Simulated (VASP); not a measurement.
# NaLi2 (Fd-3m) in VASP: notebook

NaLi2 is run at these levels: PBE; tasks: relaxation of cell and atoms.

All numbers are computed with VASP 6.6.1; they aren't measurements. Logs are shortened: lines on timing, memory, paths and dates and some standing lists are left out, and cuts for length are marked.

## (1) The cell of the first run

It takes space group Fd-3m (No. 227, cubic). Conventional cell: a = 7.132 Å, b = 7.132 Å, c = 7.132 Å, α = 90.00°, β = 90.00°, γ = 90.00°. Na (site symmetry -43m) has 12 Li at 2.96 Å and 4 Na at 3.09 Å within 3.9 Å. Within 3.3 Å of Li (site symmetry -3m) lie 6 Li at 2.52 Å and 6 Na at 2.96 Å.

## (2) Relaxation of cell and atoms, PBE

The input, INCAR:

```
PREC     = Accurate       # precision mode
ENCUT    = 750            # plane-wave cutoff, eV
EDIFF    = 1E-7           # SCF threshold, eV
ISMEAR   = 0              # smearing method
SIGMA    = 0.1            # smearing width, eV
LREAL    = F              # projectors in reciprocal space
LASPH    = T              # aspherical terms in the spheres
NELM     = 120            # most SCF steps
ALGO     = Normal         # electronic algorithm
ISIF     = 3              # what is computed and relaxed
LWAVE    = F              # write WAVECAR
LCHARG   = F              # write CHGCAR
GGA      = PE             # functional
IBRION   = 2              # ionic algorithm
NSW      = 90             # ionic steps
EDIFFG   = -0.04          # ionic threshold
GGA_COMPAT= F            
NELMIN   = 4
```

The input, KPOINTS:

```
Automatic mesh
0
Gamma
  4 4 4
```

The input, POSCAR:

```
NaLi2
1.0
    0.0000000000      3.5659003462      3.5659003462
    3.5659003462      0.0000000000      3.5659003462
    3.5659003462      3.5659003462      0.0000000000
Na Li
2 4
Direct
    0.0000000000      0.0000000000      0.0000000000
    0.2500000000      0.2500000000      0.2500000000
    0.6250000000      0.6250000000      0.6250000000
    0.1250000000      0.6250000000      0.6250000000
    0.6250000000      0.6250000000      0.1250000000
    0.6250000000      0.1250000000      0.6250000000
```

Potentials or basis: VASP PAW PBE potentials, release 64 (Na_sv, Li_sv).

Run with:

```bash
$ cat potpaw_PBE.64/Na_sv/POTCAR potpaw_PBE.64/Li_sv/POTCAR > POTCAR
$ mpirun -np 1 vasp_std > vasp.out
```

OUTCAR:

```text
PREC = Accurate
   ENCUT = 750
   EDIFF = 1E-7
   ISMEAR = 0
   LREAL = F
   LASPH = T
   NELM = 120
   ISIF = 3
   GGA = PE
   IBRION = 2
   NSW = 90
   EDIFFG = -0.04
   NELMIN = 4

 ion  position               nearest neighbor table
   1  0.000  0.000  0.000-
   2  0.250  0.250  0.250-
   3  0.625  0.625  0.625-   4 2.52   5 2.52   6 2.52   5 2.52   6 2.52   4 2.52
   4  0.125  0.625  0.625-   3 2.52   5 2.52   6 2.52   3 2.52   5 2.52   6 2.52
   5  0.625  0.625  0.125-   3 2.52   3 2.52   4 2.52   6 2.52   6 2.52   4 2.52
   6  0.625  0.125  0.625-   3 2.52   5 2.52   3 2.52   4 2.52   5 2.52   4 2.52

  LATTYP: Found a face centered cubic cell.
 ALAT       =     7.1318006924

  Lattice vectors:

 A1 = (   0.0000000000,   3.5659003462,   3.5659003462)
 A2 = (   3.5659003462,   0.0000000000,   3.5659003462)
 A3 = (   3.5659003462,   3.5659003462,   0.0000000000)

Analysis of symmetry for initial positions (statically):
=====================================================================
 Subroutine PRICEL returns:
 Original cell was already a primitive cell.

 Routine SETGRP: Setting up the symmetry group for a
 face centered cubic supercell.

 Subroutine GETGRP returns: Found 48 space group operations
 (whereof 24 operations were pure point group operations)
 out of a pool of 48 trial point group operations.

The static configuration has the point symmetry T_d .
 The point group associated with its full space group is O_h .

Analysis of symmetry for dynamics (positions and initial velocities):
=====================================================================
 Subroutine PRICEL returns:
 Original cell was already a primitive cell.

 Routine SETGRP: Setting up the symmetry group for a
 face centered cubic supercell.

 Subroutine GETGRP returns: Found 48 space group operations
 (whereof 24 operations were pure point group operations)
 out of a pool of 48 trial point group operations.

The dynamic configuration has the point symmetry T_d .
 The point group associated with its full space group is O_h .

 Subroutine INISYM returns: Found 48 space group operations
 (whereof 24 operations are pure point group operations),
 and found     1 'primitive' translations

----------------------------------------------------------------------------------------

                                     Primitive cell

  volume of cell :      90.6854

  direct lattice vectors                    reciprocal lattice vectors
     0.000000000  3.565900346  3.565900346    -0.140217042  0.140217042  0.140217042
     3.565900346  0.000000000  3.565900346     0.140217042 -0.140217042  0.140217042
     3.565900346  3.565900346  0.000000000     0.140217042  0.140217042 -0.140217042

  length of vectors
     5.042944632  5.042944632  5.042944632     0.242863042  0.242863042  0.242863042

  position of ions in fractional coordinates (direct lattice)
     0.000000000  0.000000000  0.000000000
     0.250000000  0.250000000  0.250000000
     0.625000000  0.625000000  0.625000000
     0.125000000  0.625000000  0.625000000
     0.625000000  0.625000000  0.125000000
     0.625000000  0.125000000  0.625000000

  ion indices of the primitive-cell ions
   primitive index   ion index
                 1           1
                 2           2
                 3           3
                 4           4
                 5           5
                 6           6

----------------------------------------------------------------------------------------

 KPOINTS: Automatic mesh

Automatic generation of k-mesh.
 Grid dimensions read from file:
 generate k-points for:    4    4    4

 Generating k-lattice:

  Cartesian coordinates                     Fractional coordinates (reciprocal lattice)
    -0.035054261  0.035054261  0.035054261     0.250000000  0.000000000  0.000000000
     0.035054261 -0.035054261  0.035054261     0.000000000  0.250000000  0.000000000
     0.035054261  0.035054261 -0.035054261     0.000000000  0.000000000  0.250000000

  Length of vectors
     0.060715760  0.060715760  0.060715760

  Shift w.r.t. Gamma in fractional coordinates (k-lattice)
     0.000000000  0.000000000  0.000000000

 Subroutine IBZKPT returns following result:
 ===========================================

 Found      8 irreducible k-points:

 Following reciprocal coordinates:
            Coordinates               Weight
  0.000000  0.000000  0.000000      1.000000
  0.250000  0.000000  0.000000      8.000000
  0.500000  0.000000  0.000000      4.000000
  0.250000  0.250000  0.000000      6.000000
  0.500000  0.250000  0.000000     24.000000
 -0.250000  0.250000  0.000000     12.000000
  0.500000  0.500000  0.000000      3.000000
 -0.250000  0.500000  0.250000      6.000000
   k-points           NKPTS =      8   k-points in BZ     NKDIM =      8   number of bands    NBANDS=     19
   number of dos      NEDOS =    301   number of ions     NIONS =      6
   total plane-waves  NPLWV = 110592
   dimension x,y,z NGX =    48 NGY =   48 NGZ =   48
   dimension x,y,z NGXF=    96 NGYF=   96 NGZF=   96
   ions per type =               2   4
   NGX,Y,Z   is equivalent  to a cutoff of  15.82, 15.82, 15.82 a.u.
   NGXF,Y,Z  is equivalent  to a cutoff of  31.65, 31.65, 31.65 a.u.
 SYSTEM =  unknown system
   PREC   = accura    normal or accurate (medium, high low for compatibility)
   ISTART =      0    job   : 0-new  1-cont  2-samecut
   ICHARG =      2    charge: 1-file 2-atom 10-const
   ISPIN  =      1    spin polarized calculation?
   LNONCOLLINEAR =      F non collinear calculations
   LSORBIT =      F    spin-orbit coupling
   LASPH  =      T    aspherical Exc in radial PAW
   ENCUT  =  750.0 eV  55.12 Ry    7.42 a.u.  11.26 11.26 11.26*2*pi/ulx,y,z
   NELM   =    120;   NELMIN=  4; NELMDL= -5     # of ELM steps
   EDIFF  = 0.1E-06   stopping-criterion for ELM
   LREAL  =      F    real-space projection
   EDIFFG = -.4E-01   stopping-criterion for IOM
   NSW    =     90    number of steps for IOM
   IBRION =      2    ionic relax: 0-MD 1-quasi-New 2-CG
   NFREE  =      1    steps in history (QN), initial steepest desc. (CG)
   ISIF   =      3    stress and relaxation
   ISYM   =      2    0-nonsym 1-usesym 2-fastsym
   POTIM  = 0.5000    time-step for ionic-motion
   TEBEG  =    0.0;   TEEND  =   0.0 temperature during run
   PSTRESS=    0.0 pullay stress
   NELECT =      30.0000    total number of electrons
   NUPDOWN=      -1.0000    fix difference up-down
   EMIN   =  10.00;   EMAX   =-10.00  energy-range for DOS
   EFERMI =   0.00;   METHOD = LEGACY
   ISMEAR =     0;   SIGMA  =   0.10  broadening in eV -4-tet -1-fermi 0-gaus
   EFERMI_NEDOS =   21; number of points for ismear=-14 and -15
   IALGO  =     38    algorithm
   IMIX   =      4    mixing-type and parameters
     AMIX     =   0.40;   BMIX     =  1.00
     AMIX_MAG =   1.60;   BMIX_MAG =  1.00
  volume/ion in A,a.u.               =      15.11       102.00
  Fermi-wavevector in a.u.,A,eV,Ry     =   1.132234  2.139611 17.442029  1.281953
  Thomas-Fermi vector in A             =   2.268934
   LORBIT       =      0    0 simple, 1 ext, 2 COOP (PROOUT), +10 PAW based schemes
   GGA     = PE    functional components
   LHFCALC =     F    Hartree Fock is set to
   AEXX    =    0.0000 exact exchange contribution
   IVDW    =     0    specifies the selected vdW correction
   LEPSILON=     F    determine dielectric tensor
   LRPA    =     F    only Hartree local field effects (RPA)
 conjugate gradient relaxation of ions
 non-spin polarized calculation
 Gauss-broadening in eV      SIGMA  =   0.10
  energy-cutoff  :      750.00
  volume of cell :       90.69
 maximum number of plane-waves:      4279
 NGX is ok and might be reduce to    48
   NGX = 23   NGY = 23   NGZ = 23

--------------------------------------- Ionic step        1  -------------------------------------------

 number of electron      29.9999991 magnetization

 Free energy of the ion-electron system (eV)
  ---------------------------------------------------
  ext. energy  EPLUGINS =         0.00000000
  ---------------------------------------------------
  free energy    TOTEN  =        -7.78202840 eV

  energy without entropy =       -7.76580615  energy(sigma->0) =       -7.77391728

 E-fermi :   3.0547     XC(G=0):  -8.2915

 val. band max:        2.9936451234   @ k =   0.0000   0.0000   0.0000
 cond. band min:       3.1272750593   @ k =   0.5000   0.2500   0.0000
 fundamental gap:      0.1336299358
 Fermi energy:         3.0547349113

 k-point     1 :       0.0000    0.0000    0.0000
  band No.  band energies     occupation
      1     -49.5904      2.00000
      2     -49.5735      2.00000
      3     -43.4637      2.00000
      4     -43.3676      2.00000
      5     -43.3676      2.00000
      6     -43.3676      2.00000
[... 11 lines left out ...]
     18       6.1190      0.00000
     19       6.1190      0.00000

 k-point     2 :       0.2500    0.0000    0.0000
  band No.  band energies     occupation
      1     -49.5885      2.00000
      2     -49.5752      2.00000
      3     -43.4537      2.00000
      4     -43.3777      2.00000
      5     -43.3676      2.00000
      6     -43.3676      2.00000
[... 285 lines left out ...]
 POSITION                                       TOTAL-FORCE (eV/Angst)
 -----------------------------------------------------------------------------------
      0.00000      0.00000      0.00000        -0.000000      0.000000     -0.000000
      1.97064      1.97064      1.97064         0.000000     -0.000000      0.000000
      4.92661      4.92661      4.92661        -0.000000     -0.000000     -0.000000
      4.92661      2.95597      2.95597        -0.000000     -0.000000     -0.000000
      2.95597      2.95597      4.92661        -0.000000     -0.000000     -0.000000
      2.95597      4.92661      2.95597        -0.000000     -0.000000     -0.000000
 -----------------------------------------------------------------------------------
    total drift:                               -0.000000      0.000000      0.000000

  FREE ENERGIE OF THE ION-ELECTRON SYSTEM (eV)
  ---------------------------------------------------
  free  energy   TOTEN  =        -9.2602551942 eV

  energy  without entropy=       -9.2414785989  energy(sigma->0) =       -9.25086690

--------------------------------------- Ionic step        5  -------------------------------------------

 number of electron      30.0000027 magnetization

 Free energy of the ion-electron system (eV)
  ---------------------------------------------------
  ext. energy  EPLUGINS =         0.00000000
  ---------------------------------------------------
  free energy    TOTEN  =        -9.26104443 eV

  energy without entropy =       -9.24225296  energy(sigma->0) =       -9.25164870

 E-fermi :   1.6580     XC(G=0):  -7.3899

 val. band max:        1.4432049095   @ k =   0.5000   0.5000   0.0000
 cond. band min:       1.7303282566   @ k =   0.5000   0.2500   0.0000
 fundamental gap:      0.2871233471
 Fermi energy:         1.6580442317

 k-point     1 :       0.0000    0.0000    0.0000
  band No.  band energies     occupation
      1     -51.0260      2.00000
      2     -51.0216      2.00000
      3     -45.0890      2.00000
      4     -45.0555      2.00000
      5     -45.0555      2.00000
      6     -45.0555      2.00000
[... 11 lines left out ...]
     18       4.4252      0.00000
     19       4.4252      0.00000

 k-point     2 :       0.2500    0.0000    0.0000
  band No.  band energies     occupation
      1     -51.0256      2.00000
      2     -51.0221      2.00000
      3     -45.0854      2.00000
      4     -45.0589      2.00000
      5     -45.0554      2.00000
      6     -45.0554      2.00000
[... 156 lines left out ...]
 VOLUME and BASIS-vectors are now :
 -----------------------------------------------------------------------------
  energy-cutoff  :      750.00
  volume of cell :      123.18
      direct lattice vectors                 reciprocal lattice vectors
    -0.000000000  3.949103709  3.949103709    -0.126611008  0.126611008  0.126611008
     3.949103709 -0.000000000  3.949103709     0.126611008 -0.126611008  0.126611008
     3.949103709  3.949103709 -0.000000000     0.126611008  0.126611008 -0.126611008

 POSITION                                       TOTAL-FORCE (eV/Angst)
 -----------------------------------------------------------------------------------
      0.00000      0.00000      0.00000        -0.000000      0.000000     -0.000000
      1.97455      1.97455      1.97455        -0.000000     -0.000000      0.000000
      4.93638      4.93638      4.93638         0.000000     -0.000000      0.000000
      4.93638      2.96183      2.96183         0.000000     -0.000000      0.000000
      2.96183      2.96183      4.93638         0.000000     -0.000000      0.000000
      2.96183      4.93638      2.96183         0.000000     -0.000000      0.000000
 -----------------------------------------------------------------------------------
    total drift:                               -0.000000      0.000000     -0.000000

  FREE ENERGIE OF THE ION-ELECTRON SYSTEM (eV)
  ---------------------------------------------------
  free  energy   TOTEN  =        -9.2610444307 eV

  energy  without entropy=       -9.2422529622  energy(sigma->0) =       -9.25164870

 reached required accuracy - stopping structural energy minimisation
```

It took 2.1 min on 1 thread of Intel Xeon Platinum 8259CL at 2.50GHz (Skylake/Cascade Lake), shared host; peak memory 0.32 GiB.

What came out:

* Free energy: -9.2610 eV
* Relaxed volume: 20.53 Å³/atom
* Relaxed cell: a = 5.585 Å, b = 5.585 Å, c = 5.585 Å, α = 60.00°, β = 60.00°, γ = 60.00°
* Space group after relaxing (to 0.1 Å): Fd-3m (No. 227)
* Energy gained by relaxing: 246.5 meV/atom
* Ionic steps: 5
* Pressure after relaxing: 0.0 GPa
* Band gap on the k mesh: zero (bands 15 and 16 overlap by 2.48 eV)

The path:
```tsv
step	energy change (eV)	largest force (eV/Å)	pressure (GPa)	volume (Å³)
1	0.0000	0.0000	15.83	90.69
2	-1.3068	0.0000	4.84	111.72
3	-1.4155	0.0000	-2.88	130.28
4	-1.4782	0.0000	0.32	122.45
5	-1.4790	0.0000	0.02	123.18
```

Final structure:
```
Na Li
1.0
     0.00000    3.94910    3.94910
     3.94910    0.00000    3.94910
     3.94910    3.94910    0.00000
Na Li
2 4
Cartesian
  0.0000 0.0000 0.0000
  1.9746 1.9746 1.9746
  4.9364 4.9364 4.9364
  4.9364 2.9618 2.9618
  2.9618 2.9618 4.9364
  2.9618 4.9364 2.9618
```

Levels at points of the mesh, in eV from the Fermi level:
```
           k point  band 11  band 12  band 13  band 14  band 15  band 16  band 17  band 18
(0.00, 0.00, 0.00)   -24.58   -24.58    -4.13     0.07     0.83     0.83     0.83     2.77
(0.50, 0.00, 0.00)   -24.57   -24.57    -2.75    -2.51     0.21     0.88     0.88     1.53
(0.50, 0.50, 0.00)   -24.57   -24.57    -2.13    -2.13    -0.23    -0.23    -0.21    -0.21
```

Caveat: the k points lie up to 0.34 Å⁻¹ apart in the final cell, too coarse for converged energies and pressures of a metal; the cutoff is under 1.25 times the usual one of these potentials, so pressure, stress and relaxed cells hold a basis-set (Pulay) error; the volume moved by over 15 % at a fixed basis, so the end points are rough.

(Part 1 of 2 ends here.)

The «fundamental gap» in VASP's log is the distance between the sampled levels on either side of the Fermi energy, which even a metal has on a finite mesh.

Refining the calculation:

A setting needs another look in one of the VASP runs behind these results (NaLi2, PBE, 4×4×4 mesh, Na_sv Li_sv). ENCUT = 750 eV leaves little margin over the default cutoff (ENMAX) of the Na_sv potential. An incomplete basis shows most in the stress, where it acts as a false pressure (Pulay stress), and so also in a relaxed cell. The usual choice for stresses is about 1.3 times the largest ENMAX.

So the calculation was run again with this line in the INCAR, all else as before:

```
ENCUT = 840
```

|  | first run | second run |
| --- | --- | --- |
| relaxed volume per atom (Å³) | 20.53 | 22.62 |
| relaxed length of the first cell vector (Å) | 5.585 | 5.768 |

With the change the relaxed volume per atom grows by 2.09 Å³ (10 %). As far as this setting goes, the second run's values are the better ones. But the second run ends far from its input cell, whose plane waves it kept, so it should be relaxed again from there. The other settings and the input cell are as before, and weren't tested.

Both runs used VASP 6.6.1, the later one in a build with local bug fixes that don't change this comparison. The second took 80 s on one core of an Intel Xeon 6975P-C, on a shared host.
